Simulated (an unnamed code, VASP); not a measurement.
**SnSe in two plane-wave programs**

Aim: how closely do two programs agree when they are given the same cell, functional and k mesh? The cell is taken from a series of runs on this material, whose earlier steps may have relaxed, scaled, displaced or heated it; both programs get it as it stands.

Method: plane waves, with VASP 6.6.1 beside it; dielectric response at PBE, in the unnamed code.

### 1. Starting point

The structure is orthorhombic, space group Pnma (No. 62). Conventional cell: a = 11.420 Å, b = 4.190 Å, c = 4.460 Å, α = 90.00°, β = 90.00°, γ = 90.00°. Nearest to Sn lie 5 Se at 2.69 to 3.32 Å. Nearest to Se lie 5 Sn at 2.69 to 3.32 Å. Farther neighbours and most contacts between anions are not listed.

Structure file:

```
Sn Se
1.0
    11.42000    0.00000    0.00000
     0.00000    4.19000    0.00000
     0.00000    0.00000    4.46000
Sn Se
4 4
Direct
  0.87700 0.75000 0.90900
  0.62300 0.25000 0.40900
  0.37700 0.75000 0.59100
  0.12300 0.25000 0.09100
  0.64300 0.75000 0.98400
  0.85700 0.25000 0.48400
  0.14300 0.75000 0.51600
  0.35700 0.25000 0.01600
```

### 2. VASP: dielectric response, PBE

The response to a field tests empty states and converges slowly with the mesh.

Lines of VASP's logs that name or quote its potential files are left out.

The input, INCAR:

```
SYSTEM = SnSe
PREC = Accurate
ENCUT = 400
EDIFF = 1E-08
NELM = 120
ISMEAR = 0
SIGMA = 0.01
LREAL = .FALSE.
ALGO = Normal
GGA = PE
NBANDS = 49
LORBIT = 11
LWAVE = .FALSE.
LCHARG = .FALSE.
ISIF = 2
LEPSILON = .TRUE.
LASPH = .TRUE.
GGA_COMPAT = .FALSE.
EFERMI = MIDGAP
KPAR = 2
```

The input, POSCAR:

```
SnSe
1.0
   11.4200000000      0.0000000000      0.0000000000
    0.0000000000      4.1900000000      0.0000000000
    0.0000000000      0.0000000000      4.4600000000
Sn Se
4 4
Direct
    0.8770000000      0.7500000000      0.9090000000
    0.6230000000      0.2500000000      0.4090000000
    0.3770000000      0.7500000000      0.5910000000
    0.1230000000      0.2500000000      0.0910000000
    0.6430000000      0.7500000000      0.9840000000
    0.8570000000      0.2500000000      0.4840000000
    0.1430000000      0.7500000000      0.5160000000
    0.3570000000      0.2500000000      0.0160000000
```

The input, KPOINTS:

```
Automatic mesh
0
Gamma
2 5 5
0 0 0
```

Potentials, in the order of the species: Sn_d and Se (PBE family, release 64).

Launch:

```console
$ mpirun -np 2 vasp_std
```

Numbers of over 12 decimals in the logs are rounded to 6 here.

Log:

```text
[banner, memory and clock lines left out]
running    2 mpi-ranks, on    1 nodes
 distrk:  each k-point on    1 cores,    2 groups
 distr:  one band on    1 cores,    1 groups

 POSCAR found type information on POSCAR SnSe
 POSCAR found :  2 types and       8 ions
 LDA part: xc-table for (Slater+PW92), standard interpolation
 POSCAR, INCAR and KPOINTS ok, starting setup
 FFT: planning ... GRIDC
 FFT: planning ... GRID_SOFT
 FFT: planning ... GRID
 WAVECAR not read
 entering main loop
       N       E                     dE             d eps       ncg     rms          rms(c)
DAV:   1     0.789910760201E+03    0.78991E+03   -0.31946E+04  1876   0.181E+03
DAV:   2     0.991638118819E+02   -0.69075E+03   -0.66976E+03  1772   0.529E+02
DAV:   3    -0.250710772491E+02   -0.12423E+03   -0.11839E+03  2084   0.189E+02
DAV:   4    -0.331854617687E+02   -0.81144E+01   -0.79701E+01  2061   0.500E+01
DAV:   5    -0.334809821628E+02   -0.29552E+00   -0.29451E+00  2093   0.967E+00    0.658E+00
DAV:   6    -0.327563756618E+02    0.72461E+00   -0.13594E+00  2454   0.568E+00    0.414E+00
DAV:   7    -0.327490392746E+02    0.73364E-02   -0.58854E-01  2239   0.271E+00    0.152E+00
DAV:   8    -0.327456779809E+02    0.33613E-02   -0.62878E-02  2295   0.160E+00    0.344E-01
DAV:   9    -0.327460085986E+02   -0.33062E-03   -0.82122E-03  2190   0.594E-01    0.107E-01
DAV:  10    -0.327460898939E+02   -0.81295E-04   -0.79313E-04  2183   0.143E-01    0.612E-02
DAV:  11    -0.327461572236E+02   -0.67330E-04   -0.29015E-04  2318   0.961E-02    0.224E-02
DAV:  12    -0.327461398601E+02    0.17363E-04   -0.46758E-05  2279   0.377E-02    0.828E-03
DAV:  13    -0.327461402221E+02   -0.36194E-06   -0.87341E-06  2123   0.103E-02    0.207E-03
DAV:  14    -0.327461403447E+02   -0.12261E-06   -0.39801E-07  2264   0.368E-03    0.103E-03
DAV:  15    -0.327461401441E+02    0.20061E-06   -0.66084E-08  1767   0.132E-03    0.269E-04
DAV:  16    -0.327461401374E+02    0.66648E-08   -0.10505E-08  1262   0.494E-04
   1 F= -.32746140E+02 E0= -.32746140E+02  d E =0.000000E+00
 Linear response reoptimize wavefunctions to high precision
DAV:   1    -0.327461401461E+02   -0.86857E-08   -0.22409E-09  1188   0.375E-04
DAV:   2    -0.327461401462E+02   -0.10186E-09   -0.65241E-10  1077   0.182E-04
DAV:   3    -0.327461401463E+02   -0.15098E-09   -0.21734E-10  1067   0.110E-04
 Linear response G [H, r] |phi>, progress :
  Direction:   1
       N       E                     dE             d eps       ncg     rms
RMM:   1    -0.133317175863E+03   -0.13332E+03    0.35746E+03  1899   0.378E+02
RMM:   2    -0.266339771278E+03   -0.13302E+03   -0.25507E+02  3300   0.547E+01
RMM:   3    -0.269688534395E+03   -0.33488E+01   -0.11519E+01  3324   0.135E+01
RMM:   4    -0.269978177330E+03   -0.28964E+00   -0.10086E+00  3605   0.344E+00
RMM:   5    -0.270001447441E+03   -0.23270E-01   -0.14513E-01  3682   0.110E+00
RMM:   6    -0.270004761741E+03   -0.33143E-02   -0.26820E-02  3913   0.379E-01
RMM:   7    -0.270004687481E+03    0.74260E-04    0.38453E-04  4294   0.125E-01
RMM:   8    -0.270004629947E+03    0.57535E-04    0.95620E-03  4539   0.539E-02
RMM:   9    -0.270004527685E+03    0.10226E-03    0.11052E-02  4578   0.302E-02
RMM:  10    -0.270004426982E+03    0.10070E-03    0.80517E-03  4535   0.236E-02
RMM:  11    -0.270004110264E+03    0.31672E-03    0.11863E-02  4457   0.213E-02
RMM:  12    -0.270004000902E+03    0.10936E-03    0.84276E-03  4375   0.207E-02
RMM:  13    -0.270004172068E+03   -0.17117E-03    0.97447E-03  4348   0.206E-02
RMM:  14    -0.270004157505E+03    0.14564E-04    0.48766E-03  4288   0.205E-02
 Linear response G [H, r] |phi>, progress :
  Direction:   2
       N       E                     dE             d eps       ncg     rms
RMM:   1    -0.136563136236E+03   -0.13656E+03    0.31914E+03  1926   0.368E+02
RMM:   2    -0.256016173487E+03   -0.11945E+03   -0.20903E+02  3258   0.519E+01
RMM:   3    -0.257977705101E+03   -0.19615E+01   -0.54442E+00  3289   0.126E+01
RMM:   4    -0.258252077975E+03   -0.27437E+00   -0.75628E-01  3649   0.353E+00
RMM:   5    -0.258270936594E+03   -0.18859E-01   -0.15120E-01  3681   0.111E+00
RMM:   6    -0.258272601262E+03   -0.16647E-02   -0.20627E-02  3835   0.381E-01
RMM:   7    -0.258272477722E+03    0.12354E-03    0.24175E-03  4347   0.145E-01
RMM:   8    -0.258273176991E+03   -0.69927E-03   -0.78989E-04  4490   0.612E-02
RMM:   9    -0.258273221510E+03   -0.44519E-04   -0.15863E-04  4510   0.369E-02
RMM:  10    -0.258273213623E+03    0.78873E-05   -0.45636E-04  4430   0.283E-02
RMM:  11    -0.258273208833E+03    0.47899E-05   -0.12325E-03  4373   0.256E-02
RMM:  12    -0.258273192290E+03    0.16543E-04   -0.20216E-03  4319   0.247E-02
RMM:  13    -0.258273204923E+03   -0.12634E-04   -0.11381E-03  4278   0.245E-02
RMM:  14    -0.258273190392E+03    0.14531E-04   -0.79182E-04  4261   0.244E-02
 Linear response G [H, r] |phi>, progress :
  Direction:   3
       N       E                     dE             d eps       ncg     rms
[...]
RMM:   1    -0.379668775377E+01   -0.37967E+01    0.86669E+00  2169   0.125E+01
RMM:   2    -0.136001252023E+02   -0.98034E+01   -0.21789E+00  3275   0.297E+00
RMM:   3    -0.136782447389E+02   -0.78120E-01   -0.16412E-01  3403   0.689E-01
RMM:   4    -0.136822464682E+02   -0.40017E-02   -0.17333E-02  3445   0.202E-01
[...]
RMM:   3    -0.140825386110E+02   -0.85565E-01   -0.96094E-02  3373   0.685E-01
RMM:   4    -0.140852740369E+02   -0.27354E-02   -0.12446E-02  3393   0.213E-01
RMM:   5    -0.140858808171E+02   -0.60678E-03   -0.43672E-03  3497   0.815E-02
RMM:   6    -0.140860002807E+02   -0.11946E-03   -0.82527E-04  3506   0.285E-02
RMM:   7    -0.140860068246E+02   -0.65439E-05   -0.17266E-05  3542   0.881E-03
RMM:   8    -0.140860081781E+02   -0.13536E-05    0.45575E-05  3587   0.354E-03
RMM:   9    -0.140860082464E+02   -0.68283E-07    0.15099E-05  3848   0.159E-03
RMM:  10    -0.140860082682E+02   -0.21763E-07   -0.29506E-06  3672   0.999E-04
RMM:  11    -0.140860083812E+02   -0.11299E-06   -0.33549E-06  3563   0.777E-04
RMM:  12    -0.140860082973E+02    0.83838E-07   -0.39545E-06  3418   0.656E-04
RMM:  13    -0.140860083181E+02   -0.20751E-07   -0.68027E-06  3375   0.609E-04
RMM:  14    -0.140860083228E+02   -0.47258E-08    0.71960E-06  3288   0.604E-04
RMM:  15    -0.140860082880E+02    0.34847E-07   -0.28800E-06  3337   0.599E-04
 change of polarisation eV/A/(eV/A) component  3 :    -0.000    10.048    28.172
 dielectric tensor                  component  3 :    -0.000     8.519    24.887
 Linear response to external field, progress :
  Direction:   1
       N       E                     dE             d eps       ncg     rms          rms(c)
RMM:   1    -0.379668775377E+01   -0.37967E+01    0.86669E+00  2169   0.125E+01
RMM:   2    -0.136000326442E+02   -0.98033E+01   -0.21779E+00  3268   0.297E+00    0.503E+00
RMM:   3    -0.131449696710E+02    0.45506E+00   -0.98669E-01  3361   0.259E+00    0.260E+00
RMM:   4    -0.134484535017E+02   -0.30348E+00   -0.69242E-01  3338   0.240E+00    0.834E-01
RMM:   5    -0.136394277694E+02   -0.19097E+00   -0.40856E-02  3347   0.820E-01    0.266E-01
RMM:   6    -0.137047188699E+02   -0.65291E-01   -0.78780E-03  3449   0.222E-01    0.107E-01
RMM:   7    -0.137163703369E+02   -0.11651E-01   -0.61334E-04  3421   0.117E-01    0.304E-02
RMM:   8    -0.137186309854E+02   -0.22606E-02    0.16424E-04  3416   0.424E-02    0.161E-02
RMM:   9    -0.137199901011E+02   -0.13591E-02   -0.15811E-05  3494   0.150E-02    0.731E-03
RMM:  10    -0.137207245189E+02   -0.73442E-03   -0.15823E-04  3485   0.840E-03    0.174E-03
RMM:  11    -0.137206747141E+02    0.49805E-04   -0.85753E-06  3554   0.312E-03    0.149E-03
RMM:  12    -0.137206850262E+02   -0.10312E-04   -0.10032E-05  3657   0.144E-03    0.111E-03
RMM:  13    -0.137206136984E+02    0.71328E-04    0.33896E-05  3598   0.923E-04    0.333E-04
RMM:  14    -0.137206180767E+02   -0.43783E-05   -0.31837E-05  3595   0.714E-04    0.649E-05
RMM:  15    -0.137206105040E+02    0.75727E-05    0.60782E-05  3138   0.609E-04    0.327E-05
RMM:  16    -0.137206161677E+02   -0.56637E-05   -0.42295E-05  2753   0.586E-04    0.101E-05
RMM:  17    -0.137206109200E+02    0.52477E-05    0.55460E-05  2383   0.573E-04    0.377E-06
 change of polarisation eV/A/(eV/A) component  1 :    25.849    -0.000     0.000
 dielectric tensor                  component  1 :    22.917    -0.000     0.000
 Linear response to external field, progress :
  Direction:   2
       N       E                     dE             d eps       ncg     rms          rms(c)
RMM:   1    -0.474541109455E+01   -0.47454E+01   -0.51359E+00  2179   0.120E+01
RMM:   2    -0.127160693594E+02   -0.79707E+01   -0.15080E+00  3269   0.285E+00    0.507E+00
RMM:   3    -0.124762439338E+02    0.23983E+00   -0.31639E-01  3195   0.254E+00    0.280E+00
RMM:   4    -0.129353975228E+02   -0.45915E+00   -0.47757E-01  3191   0.287E+00    0.706E-01
RMM:   5    -0.131097095662E+02   -0.17431E+00   -0.35132E-02  3363   0.898E-01    0.104E-01
RMM:   6    -0.131140084550E+02   -0.42989E-02   -0.64962E-03  3419   0.302E-01    0.622E-02
RMM:   7    -0.131123824810E+02    0.16260E-02   -0.10238E-03  3278   0.105E-01    0.216E-02
RMM:   8    -0.131187829740E+02   -0.64005E-02   -0.24673E-04  3488   0.461E-02    0.794E-03
RMM:   9    -0.131179457274E+02    0.83725E-03   -0.52107E-05  3421   0.168E-02    0.363E-03
RMM:  10    -0.131179984274E+02   -0.52700E-04   -0.62420E-06  3539   0.698E-03    0.209E-03
RMM:  11    -0.131178460403E+02    0.15239E-03   -0.24708E-05  3486   0.270E-03    0.735E-04
RMM:  12    -0.131177803964E+02    0.65644E-04    0.24072E-06  3680   0.127E-03    0.127E-04
RMM:  13    -0.131177758375E+02    0.45590E-05    0.11398E-05  3596   0.739E-04    0.798E-05
RMM:  14    -0.131177733704E+02    0.24671E-05   -0.95086E-07  3210   0.558E-04    0.244E-05
RMM:  15    -0.131177725019E+02    0.86851E-06    0.48652E-07  2535   0.512E-04    0.724E-06
 change of polarisation eV/A/(eV/A) component  2 :    -0.000    24.487     9.799
 dielectric tensor                  component  2 :    -0.000    21.763     8.308
 Linear response to external field, progress :
  Direction:   3
       N       E                     dE             d eps       ncg     rms          rms(c)
RMM:   1    -0.429680378124E+01   -0.42968E+01    0.12422E+00  2172   0.124E+01
RMM:   2    -0.139969188018E+02   -0.97001E+01   -0.15611E+00  3275   0.301E+00    0.525E+00
RMM:   3    -0.135424936191E+02    0.45443E+00   -0.75435E-01  3344   0.317E+00    0.268E+00
RMM:   4    -0.138294326496E+02   -0.28694E+00   -0.20632E-01  3342   0.249E+00    0.101E+00
RMM:   5    -0.140868186871E+02   -0.25739E+00   -0.36907E-02  3400   0.798E-01    0.327E-01
RMM:   6    -0.141518955667E+02   -0.65077E-01    0.31294E-03  3436   0.216E-01    0.100E-01
RMM:   7    -0.141672642542E+02   -0.15369E-01    0.28423E-03  3395   0.934E-02    0.329E-02
RMM:   8    -0.141730588193E+02   -0.57946E-02   -0.41996E-03  3276   0.389E-02    0.128E-02
RMM:   9    -0.141729349421E+02    0.12388E-03    0.37937E-04  3537   0.147E-02    0.507E-03
RMM:  10    -0.141737757871E+02   -0.84084E-03   -0.80214E-04  3421   0.594E-03    0.271E-03
RMM:  11    -0.141734479128E+02    0.32787E-03    0.86178E-05  3498   0.218E-03    0.100E-03
RMM:  12    -0.141734190776E+02    0.28835E-04    0.56618E-06  3509   0.114E-03    0.314E-04
RMM:  13    -0.141733876419E+02    0.31436E-04    0.85445E-05  3664   0.770E-04    0.621E-05
RMM:  14    -0.141733867798E+02    0.86210E-06    0.63976E-05  3362   0.613E-04    0.191E-05
RMM:  15    -0.141733864523E+02    0.32751E-06    0.51805E-05  2956   0.576E-04    0.875E-06
 change of polarisation eV/A/(eV/A) component  3 :    -0.000     9.602    26.700
 dielectric tensor                  component  3 :    -0.000     8.141    23.639
 Born effective charges drift removed
```

OUTCAR, selected parts (step 2):

```text
ion  position               nearest neighbor table
   1  0.877  0.750  0.909-   5 2.69   6 2.83   6 2.83   4 3.60   4 3.60
   2  0.623  0.250  0.409-   6 2.69   5 2.83   5 2.83   3 3.60   3 3.60
   3  0.377  0.750  0.591-   7 2.69   8 2.83   8 2.83   2 3.60   2 3.60
   4  0.123  0.250  0.091-   8 2.69   7 2.83   7 2.83   1 3.60   1 3.60
   5  0.643  0.750  0.984-   1 2.69   2 2.83   2 2.83
   6  0.857  0.250  0.484-   2 2.69   1 2.83   1 2.83
   7  0.143  0.750  0.516-   3 2.69   4 2.83   4 2.83
   8  0.357  0.250  0.016-   4 2.69   3 2.83   3 2.83

  LATTYP: Found a simple orthorhombic cell.
 ALAT       =     4.1900000000
 B/A-ratio  =     1.0644391408
 C/A-ratio  =     2.7255369928

 Subroutine GETGRP returns: Found  8 space group operations
 (whereof  2 operations were pure point group operations)

The static configuration has the point symmetry S_2 .
 The point group associated with its full space group is D_2h.

 Found     18 irreducible k-points:

   k-points           NKPTS =     18   k-points in BZ     NKDIM =     18   number of bands    NBANDS=     49

   dimension x,y,z NGX =    80 NGY =   28 NGZ =   30
   dimension x,y,z NGXF=   160 NGYF=   56 NGZF=   60

   ENCUT  =  400.0 eV  29.40 Ry    5.42 a.u.  18.62  6.83  7.27*2*pi/ulx,y,z

   NELECT =      80.0000    total number of electrons

 k-points in reciprocal lattice and weights: Automatic mesh
   0.00000000  0.00000000  0.00000000       0.020
   0.50000000  0.00000000  0.00000000       0.020
   0.00000000  0.20000000  0.00000000       0.040
   0.50000000  0.20000000  0.00000000       0.040
   0.00000000  0.40000000  0.00000000       0.040
   0.50000000  0.40000000  0.00000000       0.040
   0.00000000  0.00000000  0.20000000       0.040
   0.50000000  0.00000000  0.20000000       0.040
   0.00000000  0.20000000  0.20000000       0.080
[...]
0.00000000  0.40000000  0.40000000       0.080
   0.50000000  0.40000000  0.40000000       0.080

 average (electrostatic) potential at core
       1-101.4815       2-101.4815       3-101.4815       4-101.4815       5 -52.6478
       6 -52.6478       7 -52.6478       8 -52.6478

  Total        5.6998373      2.1411509      1.8223906      0.0000000     -0.0000000      0.0000000
  in kB       42.7915535     16.0746996     13.6816055      0.0000000     -0.0000000      0.0000000
  external PRESSURE =      24.1826196 kB  Pullay stress =       0.0000000 kB

  energy-cutoff  :      400.00
  volume of cell :      213.41
      direct lattice vectors                 reciprocal lattice vectors
    11.420000000  0.000000000  0.000000000     0.087565674  0.000000000  0.000000000
     0.000000000  4.190000000  0.000000000     0.000000000  0.238663484  0.000000000
     0.000000000  0.000000000  4.460000000     0.000000000  0.000000000  0.224215247

 POSITION                                       TOTAL-FORCE (eV/Angst)
 -----------------------------------------------------------------------------------
     10.01534      3.14250      4.05414         0.314189      0.000000     -0.018867
      7.11466      1.04750      1.82414        -0.314189     -0.000000     -0.018867
      4.30534      3.14250      2.63586         0.314189     -0.000000      0.018867
      1.40466      1.04750      0.40586        -0.314189     -0.000000      0.018867
      7.34306      3.14250      4.38864        -0.241902      0.000000      0.034485
      9.78694      1.04750      2.15864         0.241902      0.000000      0.034485
      1.63306      3.14250      2.30136        -0.241902     -0.000000     -0.034485
      4.07694      1.04750      0.07136         0.241902      0.000000     -0.034485
 -----------------------------------------------------------------------------------
    total drift:                               -0.000000      0.000000     -0.000000

 MACROSCOPIC STATIC DIELECTRIC TENSOR (including local field effects in DFT)
 ------------------------------------------------------
          22.917419     0.000000     0.000000
           0.000000    21.762517     0.000000
           0.000000     0.000000    23.639401
 ------------------------------------------------------

 PIEZOELECTRIC TENSOR (including local field effects)  for field in x, y, z        (C/m^2)
          XX          YY          ZZ          XY          YZ          ZX
  --------------------------------------------------------------------------------
  x     0.00000     0.00000     0.00000     0.00000     0.00000     0.00000
  y     0.00000     0.00000     0.00000     0.00000     0.00000     0.00000
  z     0.00000     0.00000     0.00000     0.00000     0.00000     0.00000

 BORN EFFECTIVE CHARGES (including local field effects) (in |e|, cummulative output)
 ---------------------------------------------------------------------------------
 ion    1
    1     3.77879     0.00000     0.13502
    2     0.00000     4.30888     0.00000
    3    -0.64171     0.00000     3.63577
 ion    2
    1     3.77879     0.00000    -0.13502
    2     0.00000     4.30888     0.00000
    3     0.64171     0.00000     3.63577
 ion    3
    1     3.77879     0.00000    -0.13502
    2     0.00000     4.30888     0.00000
    3     0.64171     0.00000     3.63577
 ion    4
    1     3.77879     0.00000     0.13502
    2     0.00000     4.30888     0.00000
    3    -0.64171     0.00000     3.63577
 ion    5
    1    -3.77879     0.00000     0.75267
    2     0.00000    -4.30888     0.00000
    3     0.47399     0.00000    -3.63577
 ion    6
    1    -3.77879     0.00000    -0.75267
    2     0.00000    -4.30888     0.00000
    3    -0.47399     0.00000    -3.63577
 ion    7
    1    -3.77879     0.00000    -0.75267
    2     0.00000    -4.30888     0.00000
    3    -0.47399     0.00000    -3.63577
 ion    8
    1    -3.77879     0.00000     0.75267
    2     0.00000    -4.30888     0.00000
    3     0.47399     0.00000    -3.63577
```

The dielectric response converges more slowly with the mesh than energies do, so tensor and charges may still move on a finer one.

### A fault in the set-up: too coarse a k mesh for the dielectric tensor

The dielectric tensor of VASP's dielectric run in step 2 comes from a 2×5×5 mesh. It converges far more slowly with the k mesh than the energy does, because the transitions with the least energy weigh most and often lie in a small part of the zone. VASP doesn't warn of that, so only denser meshes can show it.

The rerun has a denser mesh. Changes to INCAR:

```diff
-KPAR = 2
```

KPOINTS:

```
Automatic mesh
0
Gamma
8 20 20
0 0 0
```

VASP rounds the bands to 52 for these ranks. Before and after:

| run | k mesh | ε∞ xx | ε∞ zz | Born charge xx of the first Sn (e) | Born charge xx of the first Se (e) |
| --- | --- | --- | --- | --- | --- |
| first run | 2×5×5 | 22.917 | 23.639 | 3.779 | -3.779 |
| the same again | 2×5×5 | 22.917 | 23.639 | 3.779 | -3.779 |
| test | 3×8×8 | 19.298 | 20.600 | 3.551 | -3.551 |
| test | 4×10×10 | 17.920 | 20.404 | 3.495 | -3.495 |
| test | 6×15×15 | 17.203 | 20.526 | 3.477 | -3.477 |
| rerun | 8×20×20 | 17.092 | 20.562 | 3.474 | -3.474 |

The last two rows agree within 0.111 in ε∞ and 0.004 e, so these results are converged in this setting to about that. The first run was on 2 MPI ranks of Intel Xeon 6975P-C (Granite Rapids), shared host. The new runs used another build of VASP 6.6.1, and the rerun was on 4 MPI ranks of AMD EPYC (Zen 3) in a virtual machine, shared host.

ε∞ xx goes from 22.917 to 17.092 (-25.4 %), ε∞ zz goes from 23.639 to 20.562 (-13.0 %) and the Born charge xx of the first Sn goes from 3.779 to 3.474 e (-8.1 %). These values supersede the first ones. Other numbers and conclusions that rest on the first run may be off too.

[end of part 1 of 2]

[Lines on the potential files, build, host, timing and source positions are cut from VASP's logs without a mark.]

[Logs are printed without paths, hosts, clocks, repeated set-up lines and the standing remarks that a program may print on its own settings, such as how far it seeks lower states.]

[Hosts, paths, dates, database ids (printed as entryN), source tags and the programs' standing remarks are cut or masked in the printed files.]
